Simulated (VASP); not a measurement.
A run of VASP 6.6.1 is set up as follows.

File POSCAR:

```
ZrO2
1.0
    0.0000000000      2.5356849173      2.5356849173
    2.5356849173      0.0000000000      2.5356849173
    2.5356849173      2.5356849173      0.0000000000
Zr O
1 2
Direct
    0.0000000000      0.0000000000      0.0000000000
    0.2500000000      0.2500000000      0.2500000000
    0.7500000000      0.7500000000      0.7500000000
```

The input INCAR.step1:

```
  PREC = Accurate
  ENCUT = 500
  EDIFF = 1E-8
  ISMEAR = 0
  SIGMA = 0.01
  LREAL = False
  LASPH = True
  NELM = 80
  ALGO = Normal
  LWAVE = True
  LCHARG = False
  GGA = PE
```

The input INCAR.step2:

```
  PREC = Accurate
  ENCUT = 500
  EDIFF = 1E-8
  ISMEAR = 0
  SIGMA = 0.01
  LREAL = False
  LASPH = True
  NELM = 1
  ALGO = Exact
  LWAVE = True
  LCHARG = False
  GGA = PE
  NBANDS = 328
  LOPTICS = True
  ISTART = 1
```

The input INCAR.step3:

```
  PREC = Accurate
  ENCUT = 500
  EDIFF = 1E-8
  ISMEAR = 0
  SIGMA = 0.01
  LREAL = False
  LASPH = True
  ALGO = EVGW0
  LWAVE = False
  LCHARG = False
  GGA = PE
  NELMGW = 1
  NBANDS = 328
  ENCUTGW = 180.0
  NOMEGA = 48
  PRECFOCK = Fast
  ISTART = 1
  NBANDSGW = 20
```

File KPOINTS:

```
Automatic mesh
0
Gamma
  2 2 2
```

Potentials or basis: VASP PAW PBE potentials, release 64 (Zr_sv_GW, O_GW).

Launch:

```sh
$ cat potpaw_PBE.64/Zr_sv_GW/POTCAR potpaw_PBE.64/O_GW/POTCAR > POTCAR
$ cp INCAR.step1 INCAR
$ mpirun -np 1 vasp_std > vasp.out
$ cp INCAR.step2 INCAR
$ mpirun -np 1 vasp_std > vasp.out
$ cp INCAR.step3 INCAR
$ mpirun -np 1 vasp_std > vasp.out
```

(1) Predict the quasiparticle gap.

(2) Predict the least direct quasiparticle gap.

(3) Estimate the band gap on the k mesh, mean-field level.

Answers

(1) 4.38 eV.

(2) 4.81 eV.

(3) 3.11 eV, indirect (least direct gap 3.63 eV).

Caveat: the k points lie up to 1.07 Å⁻¹ apart; screening cutoff and mesh are small and nothing is extrapolated, so the quasiparticle values aren't converged.

A closer look at the VASP input:

There is a fault in the input of the VASP run above. The frequency grid, with NOMEGA = 48 and OMEGAMAX left to VASP, is too coarse. By default VASP stretches the grid to reach the deepest valence level, and Zr_sv_GW holds deep semicore states, so few points are left for the transitions near the gap.

So the calculation was run again with these lines in the INCAR, all else as before:

```
NOMEGA = 96
OMEGAMAX = 30
```

A third run, with NOMEGA = 192, tests whether that is enough.

|  | first run | second run | third run |
| --- | --- | --- | --- |
| quasiparticle gap (eV) | 4.38 | 4.30 | 4.29 |
| least direct quasiparticle gap (eV) | 4.81 | 4.73 | 4.75 |

The coarse grid made the gap 0.08 eV wider than the second run's. Refining further moves it by only 0.01 eV, so about 4.29 eV is the value to keep from these settings. The k mesh, the bands and the response cutoff are unchanged, so this says nothing about their convergence.

All runs used VASP 6.6.1, the later ones in a build with local bug fixes that don't change this comparison. The second took 33 s on one core of an Intel Xeon 6975P-C, on a shared host.
